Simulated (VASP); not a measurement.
The system is Sn3O.

```
Sn O
1.0
     0.00000    3.64394    3.64394
     3.64394    0.00000    3.64394
     3.64394    3.64394    0.00000
Sn O
3 1
Direct
  0.50000 0.50000 0.50000
  0.25000 0.25000 0.25000
  0.75000 0.75000 0.75000
  0.00000 0.00000 0.00000
```

The cell was built by a generator and needn't be a form met in nature.

- Program: VASP 6.6.1
- Task: relaxation of cell and atoms
- Functional: PBE
- Potentials or basis: VASP PAW PBE potentials, release 64 (Sn_d, O)
- Cutoff: 600 eV
- k mesh: 4 × 4 × 4
- Occupations: gaussian, width 0.1 eV
- Spin: no spin polarisation

At the start: pressure -5.8 GPa; volume 24.19 Å³/atom.

Question: How do energy, volume and symmetry change on relaxing?

Answer: Over 3 steps the energy falls by 55.3 meV/atom and the volume is 21.45 Å³/atom (-11.3 %); space group Fm-3m (No. 225, to 0.05 Å).

The path:
| step | energy change (eV) | largest force (eV/Å) | pressure (GPa) | volume (Å³) |
| --- | --- | --- | --- | --- |
| 1 | 0.0000 | 0.0000 | -5.76 | 96.77 |
| 2 | -0.2201 | 0.0000 | 0.56 | 85.09 |
| 3 | -0.2213 | 0.0000 | 0.00 | 85.81 |

Final structure:
```cif
data_structure
_symmetry_space_group_name_H-M 'P 1'
_symmetry_Int_Tables_number 1
_cell_length_a 4.9508
_cell_length_b 4.9508
_cell_length_c 4.9508
_cell_angle_alpha 60.000
_cell_angle_beta 60.000
_cell_angle_gamma 60.000
_cell_volume 85.81
loop_
_atom_site_label
_atom_site_type_symbol
_atom_site_fract_x
_atom_site_fract_y
_atom_site_fract_z
_atom_site_occupancy
Sn1 Sn 0.50000 0.50000 0.50000 1
Sn2 Sn 0.25000 0.25000 0.25000 1
Sn3 Sn 0.75000 0.75000 0.75000 1
O1 O 0.00000 0.00000 0.00000 1
```

Caveat: the k mesh is coarse (spacing up to 0.37 Å⁻¹), so the values aren't converged.

Time and hardware: the PBE cell relaxation behind this (4 atoms in its input) took 50 s of wall time on one MPI rank of Intel Xeon 6975P-C (Granite Rapids). The command was `mpirun -np 1 vasp_std > vasp.out`. The host was shared with other jobs.

A second look at the settings:

There is a warning in the output of the VASP run above:

```
Your highest band is occupied at some k-points! Unless you are
performing a calculation for an insulator or semiconductor, without
unoccupied bands, you have included TOO FEW BANDS!! Please increase
the parameter NBANDS in file INCAR to ensure that the highest band
is unoccupied at all k-points. It is always recommended to include
a few unoccupied bands to accelerate the convergence of
molecular-dynamics runs (even for insulators or semiconductors),
since the presence of unoccupied bands improves wavefunction
prediction and helps to suppress 'band-crossings'.
```

With 28 bands the highest one wasn't always empty. A run without an empty band can't tell whether further states should be occupied, and if they should, its results are off.

So the calculation was run again with this line in the INCAR, and nothing else changed:

```
NBANDS = 40
```

The warning no longer appears.

|  | first run | second run |
| --- | --- | --- |
| relaxed volume per atom (Å³) | 21.45 | 21.45 |
| relaxed length of the first cell vector (Å) | 4.951 | 4.951 |

Here the values hardly move, which could only be known by checking.

Both runs used VASP 6.6.1, the later one in a build with local bug fixes. The second took 128 s on one core of an Intel Xeon Platinum 8259CL, on a shared host.
